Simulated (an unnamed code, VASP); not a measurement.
# GaN in two plane-wave programs

One calculation is typed for both programs; each brings its own data sets. How far apart do they land? The cell is taken from a series of runs on this material, whose earlier steps may have relaxed, scaled, displaced or heated it; both programs get it as it stands.

Method: plane waves, with VASP 6.6.1 beside it; PBE, in the unnamed code.

## 1. Starting point

The cell holds 2 atoms: 1 Ga and 1 N. Cell: a = 3.212 Å, b = 3.164 Å, c = 23.800 Å, α = 90.0°, β = 90.0°, γ = 120.5°. Vacuum lies along c.

## 2. The unnamed code: zone-centre phonons, PBE, pair 1

The unnamed code runs on its PAW soft_1 files.

Second derivatives magnify differences that forces hide, and they need a tight electronic threshold.

Input file input.yaml:

```yaml
crystal:
  lattice:
    - [3.2121250345, 0.0, 0.0]
    - [-1.6060625173, 2.7261462424, 0.0]
    - [0.0, 0.0, 23.8]
  atoms:
    - { symbol: Ga, position: [0.3318480681, 0.6636961362, 0.4201680672] }
    - { symbol: "N", position: [0.6681519319, 0.3363038638, 0.4201680672] }
  periodic: [true, true, false]
kpoints:
  mp_grid: { grid: [9, 9, 1] }
hamiltonian:
  xc: pbe
  pseudopotentials: { kind: paw, paw: { folder: soft_1 } }
scf:
  occupations: { method: fixed }
output:
  eigenvalues: true
phonons:
  method: dfpt
```

Started as:

```bash
> dft run input.yaml --threads 4 --pin off --max-ram 16384MiB --backend cpu --events-out ev --progress --plain --runs-dir out
```

Numbers of over 12 decimals in the logs are rounded to 6 here.

The log of the run:

```text
Warning: crystal.symmetry: narrowed to the stabiliser of the run's FFT grids — unitary ops 4 → 2. A phonons.method: dfpt run fills in the rows of the dynamical matrix that it does not solve by its symmetry operations, which is exact only for operations that map its FFT grids onto themselves: filled in by any other, the frequencies could depend on the order in which like atoms are typed, or, by more than the grids' own error, on where the crystal sits among the grids' points. Excluded: 2 operations. The run can therefore solve more perturbations, solve them on more k-points, or both, and cost more. [rest of the remark cut]
Engine: dft, x86_64-unknown-linux-gnu
Pseudopotentials: kind: paw
Pseudopotential: Ga, paw, valence charge 13, recommended cutoff 420 eV (normal), soft_1/Ga.paw
Pseudopotential: N, paw, valence charge 5, recommended cutoff 420 eV (normal), soft_1/N.paw
Functional definition: PBE
  parameter kappa = 0.804
  parameter beta = 0.066725
  exchange = pbe_x(kappa = kappa, mu = beta*pi^2/3)
  correlation = pbe_c(beta = beta)
Crystal: 2 atoms, lattice volume = 208.410 Å³
Basis set: ecut = 420 eV, 4083 PW (Γ), exchange–correlation on 48×48×320 points (8 copies of the dense FFT grid, shifted against one another)
Bands: 13, of which v1, the nominal top of the filled ones, is band 9 counted from 1 (8 counted from 0)
Symmetry: 4 space group operations
k-points: 25 of 81 (irreducible under 2 space group operations, time reversal used)
Non-local potential: Ga, projectors of the file, l = 0: 2, l = 1: 2, l = 2: 3, l = 3: 1
Non-local potential: N, projectors of the file, l = 0: 2, l = 1: 2, l = 2: 1
PAW form: soft (Blöchl's): semilocal exchange-correlation on the pseudo side does not see the compensation charge
PAW one-centre angular grid: Ga, 590 points (default); XC on 64 Gauss nodes
PAW one-centre angular grid: N, 110 points (default); XC on 64 Gauss nodes
Initial density: superposition of atomic densities (neutral atoms: chi_scale 0, normalization atom)
Initial wavefunctions: pseudopotential atomic-orbital guess
Functional: x = pbe(κ = 0.804, μ = 0.219515), c = pbe(β = 0.066725)
SCF iter   1: F=—  HF=-4170.081015 eV  |F-HF|=—  |Δ(HF+E_count)|=         —  Δρ=6.20e-2  dr2=1.03e1  ethr=3.10e-3  ⟨swp⟩=6.0  Hψ=1899  notcnv=0  defer=49
preconditioner: auto → none  [insulator: Δε(μ)=4.530 eV  Ē_g=17.105 eV  n_scr=12 (ndim 8)  ℏωp=10.9 eV  f_vac=0.790  ε∞_Penn≈1.4]
SCF iter   2: F=—  HF=-4168.177857 eV  |F-HF|=—  |Δ(HF+E_count)|=    1.90e0  Δρ=4.62e-2  dr2=3.81e0  ethr=3.10e-3  ⟨swp⟩=4.4  Hψ=1072  notcnv=0  defer=49
SCF iter   3: F=—  HF=-4167.210018 eV  |F-HF|=—  |Δ(HF+E_count)|=   9.68e-1  Δρ=9.56e-3  dr2=1.12e-1  ethr=3.10e-3  ⟨swp⟩=3.0  Hψ=904  notcnv=0  defer=49
SCF iter   4: F=—  HF=-4167.213192 eV  |F-HF|=—  |Δ(HF+E_count)|=   3.17e-3  Δρ=4.01e-3  dr2=2.87e-2  ethr=6.25e-4  ⟨swp⟩=3.4  Hψ=776  notcnv=0  defer=50
SCF iter   5: F=—  HF=-4167.197968 eV  |F-HF|=—  |Δ(HF+E_count)|=   1.52e-2  Δρ=1.28e-3  dr2=4.88e-3  ethr=1.59e-4  ⟨swp⟩=2.7  Hψ=695  notcnv=0  defer=50
SCF iter   6: F=—  HF=-4167.196575 eV  |F-HF|=—  |Δ(HF+E_count)|=   1.39e-3  Δρ=6.23e-4  dr2=9.33e-4  ethr=2.71e-5  ⟨swp⟩=2.3  Hψ=475  notcnv=0  defer=50
SCF iter   7: F=—  HF=-4167.196317 eV  |F-HF|=—  |Δ(HF+E_count)|=   2.57e-4  Δρ=1.18e-4  dr2=3.02e-5  ethr=5.18e-6  ⟨swp⟩=3.0  Hψ=640  notcnv=0  defer=50
SCF iter   8: F=—  HF=-4167.196311 eV  |F-HF|=—  |Δ(HF+E_count)|=   6.61e-6  Δρ=1.62e-5  dr2=3.73e-7  ethr=1.68e-7  ⟨swp⟩=3.0  Hψ=629  notcnv=0  defer=50
SCF iter   9: F=—  HF=-4167.196300 eV  |F-HF|=—  |Δ(HF+E_count)|=   1.05e-5  Δρ=5.27e-6  dr2=3.30e-8  ethr=2.07e-9  ⟨swp⟩=3.2  Hψ=717  notcnv=0  defer=46
SCF iter  10: F=—  HF=-4167.196300 eV  |F-HF|=—  |Δ(HF+E_count)|=   1.45e-8  Δρ=8.17e-7  dr2=8.13e-10  ethr=1.83e-10  ⟨swp⟩=2.4  Hψ=592  notcnv=0  defer=46
SCF iter  11: F=-4167.196300 eV  HF=-4167.196300 eV  |F-HF|=1.00e-11  |Δ(HF+E_count)|=  3.97e-10  Δρ=1.19e-7  dr2=2.80e-11  ethr=1.00e-12  ⟨swp⟩=15.5  Hψ=3078  notcnv=0
SCF 1 converged in 11 iterations: F = -4167.196300 eV  dr2 = 2.80e-11
  greatest PAW one-centre occupation: 0.996 electrons in one spin orbital (limit 2), on the Ga atom at site 0 (counted from 0), in its partial waves of l = 2
DFPT response loops at Γ: preconditioner auto → none (the input reference at scf.mixing.eps_inf says where Resta's filter doesn't serve); β = 0.50; Broyden in place of MSR1
SCF converged after 11 iterations
Free energy (F): -4167.196300 eV
Harris-Foulkes:  -4167.196300 eV  (|F-HF|=1.00e-11)
Internal energy: -4167.196300 eV  (E = F + TS)
E sigma→0 (E₀):  -4167.196300 eV
Fermi energy:    -5.281828 eV
--- Per-component energies (eV) ---
  E_band       = -268.760034
  E_kinetic    = 239.312676
  E_local      = -19631.634285  (includes V_loc(G=0)·N_el)
  E_nonlocal   = -55.941480
  E_hartree    = 9870.623394
  E_xc         = -121.593269
  E_vxc        = -129.734781  (∫ρ·V_xc dr)
  E_paw        = -2122.315666  (= ΣΔE_a)
  E_vpaw       = -432.009401  (= ΣTr[D̂ρ^β])
  E_aug_tail   = 0.000645  (compensation charges beyond the density's cutoff)
  E_ewald      = 7654.351685
  E_smearing   = -0.000000  (= −TS)
  E_closure    = 0.000000  (closes the sum)
  Σ components = -4167.196300   (vs F -4167.196300, Δ=0.00e0)
--- Band table (eV; the first three rows and the last of 25) ---
  k-point 0: bands = [... 5 lower, -17.6897, -7.9433, -5.6037, -5.4086, -2.9569, -0.5140 (-0.5172°), -0.1028, 0.6006]
  k-point 1: bands = [... 5 lower, -17.6211, -7.7401, -6.4095, -5.8665, -2.2730, -0.3356 (-0.3377°), 0.2100, 0.8089]
  k-point 2: bands = [... 5 lower, -17.3951, -8.1946, -7.1703, -6.4741, -1.2622, 0.0652 (0.0648°), 0.9917, 1.3961]
  k-point 24: bands = [... 5 lower, -16.7729, -10.2751, -8.1717, -6.0326, 0.0259, 0.7544, 2.8593, 2.8829]
  ° read free of the cell's end (the report's vacuum.weakly_bound_levels)
--- Phonons (Γ-DFPT): 6 representative perturbations + reference, on 25 of 81 k-points (Σ response iterations 29) ---
  ASR residual: 3.630e-4 → 0.000e0 eV/Å²; symmetrization residual: 6.645e-7 eV/Å²
  The last average, over the group as it would stand without the narrowing to the FFT grids, took up to 4.676e-7 eV/Å² of the zone centre's force constants
  ASR residual per site (eV/Å²): 5.59e-5 3.63e-4
  Γ frequencies (cm⁻¹): 0.00 0.00 0.00 275.72 733.47 739.23
  non-analytic LO–TO correction: not included (Born effective charges unavailable; polar crystals: no LO–TO splitting at Γ)
```

Run time: 6.1 s. Hardware: 4 threads of AMD EPYC 9R45 (Zen 5), shared host; peak memory 0.74 GiB.

The column dr2 measures how far the density is from self-consistency, as an energy; F and HF (Harris–Foulkes) agree once it is small.

(Continued in part 2 of 3.)

[Lines on the potential files, build, host, timing and source positions are cut from VASP's logs without a mark.]

[Logs are printed without paths, hosts, clocks, repeated set-up lines and the standing remarks that a program may print on its own settings, such as how far it seeks lower states.]

[Hosts, paths, dates, database ids (printed as entryN), source tags and the programs' standing remarks are cut or masked in the printed files.]

[VASP runs that did not converge can be left out without a line of their own.]
